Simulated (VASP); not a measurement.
**ZrO2: evGW0 quasiparticle levels with LDA**

ZrO2:

```xyz
3
Lattice="0.0000 2.5451 2.5451 2.5451 0.0000 2.5451 2.5451 2.5451 0.0000" Properties=species:S:1:pos:R:3 pbc="T T T"
Zr    0.0000    0.0000    0.0000
O     3.8176    3.8176    3.8176
O     1.2725    1.2725    1.2725
```

Measurements of this composition are mostly on another form, of space group No. 14.

```yaml
Program: VASP 6.6.1
Task: evGW0 quasiparticle levels
Functional: LDA
Potentials_or_basis: VASP PAW LDA potentials, release 64 (Zr_sv_GW, O_GW)
Cutoff: 450 eV
k_mesh: 4 × 4 × 4
Occupations: gaussian, width 0.01 eV
Spin: no spin polarisation
Cutoff_of_the_response_function: 120
Frequency_points: 48
Empty_bands: 57
GW_scheme: evGW0
GW_iterations: 4
Further_INCAR_settings: ALGO = EVGW0; EDIFF = 1e-08; NBANDS = 69
```

```json
{"Band gap on the k mesh, mean-field level": "3.24 eV, indirect (least direct gap 3.66 eV)", "Quasiparticle gap": "5.14 eV", "Least direct quasiparticle gap": "5.48 eV"}
```

Mean-field levels at points of the mesh, in eV from the valence-band top:
```csv
k point,band 10,band 11,band 12,band 13,band 14,band 15
"(0.00, 0.00, 0.00)",-0.54,-0.54,-0.54,3.24,3.24,6.39
"(0.50, 0.00, 0.00)",-2.50,-1.66,-1.66,3.90,3.90,6.12
"(0.50, 0.50, 0.00)",-1.52,-1.52,0.00,3.66,4.66,5.87
```

Quasiparticle gap after each update of the energies (eV): 4.82, 5.09, 5.14, 5.14

Run time: 5.6 min on 1 thread of Intel(R) Xeon(R) Platinum 8488C (Sapphire Rapids), with other jobs on the host, peak memory 0.24 GiB.

Caveat: the k mesh is coarse (spacing up to 0.53 Å⁻¹), so the values aren't converged; screening cutoff and mesh are small and nothing is extrapolated, so the quasiparticle values aren't converged. A k mesh can miss the band edges.

A closer look at the VASP input:

There is a fault in the input of the VASP run above. The frequency grid, with NOMEGA = 48 and OMEGAMAX left to VASP, is too coarse. By default VASP stretches the grid to reach the deepest valence level, and Zr_sv_GW holds deep semicore states, so few points are left for the transitions near the gap.

The run was repeated with these lines in the INCAR, all else as before:

```
NOMEGA = 96
OMEGAMAX = 30
```

A third run, with NOMEGA = 192, tests whether that is enough.

|  | first run | second run | third run |
| --- | --- | --- | --- |
| quasiparticle gap (eV) | 5.14 | 5.04 | 5.07 |
| least direct quasiparticle gap (eV) | 5.48 | 5.39 | 5.39 |

The coarse grid made the gap 0.10 eV wider than the second run's. Refining further moves it by only 0.03 eV, so about 5.07 eV is the value to keep from these settings. The k mesh, the bands and the response cutoff are unchanged, so this says nothing about their convergence.

All runs used VASP 6.6.1, the later ones in a build with local bug fixes that don't change this comparison. The second took 212 s on one core of an Intel Xeon 6975P-C, on a shared host.

Launch command:

```sh
cat potpaw_LDA.64/Zr_sv_GW/POTCAR potpaw_LDA.64/O_GW/POTCAR > POTCAR
cp INCAR.step1 INCAR
mpirun -np 1 vasp_std > vasp.out
cp INCAR.step2 INCAR
mpirun -np 1 vasp_std > vasp.out
cp INCAR.step3 INCAR
mpirun -np 1 vasp_std > vasp.out
```
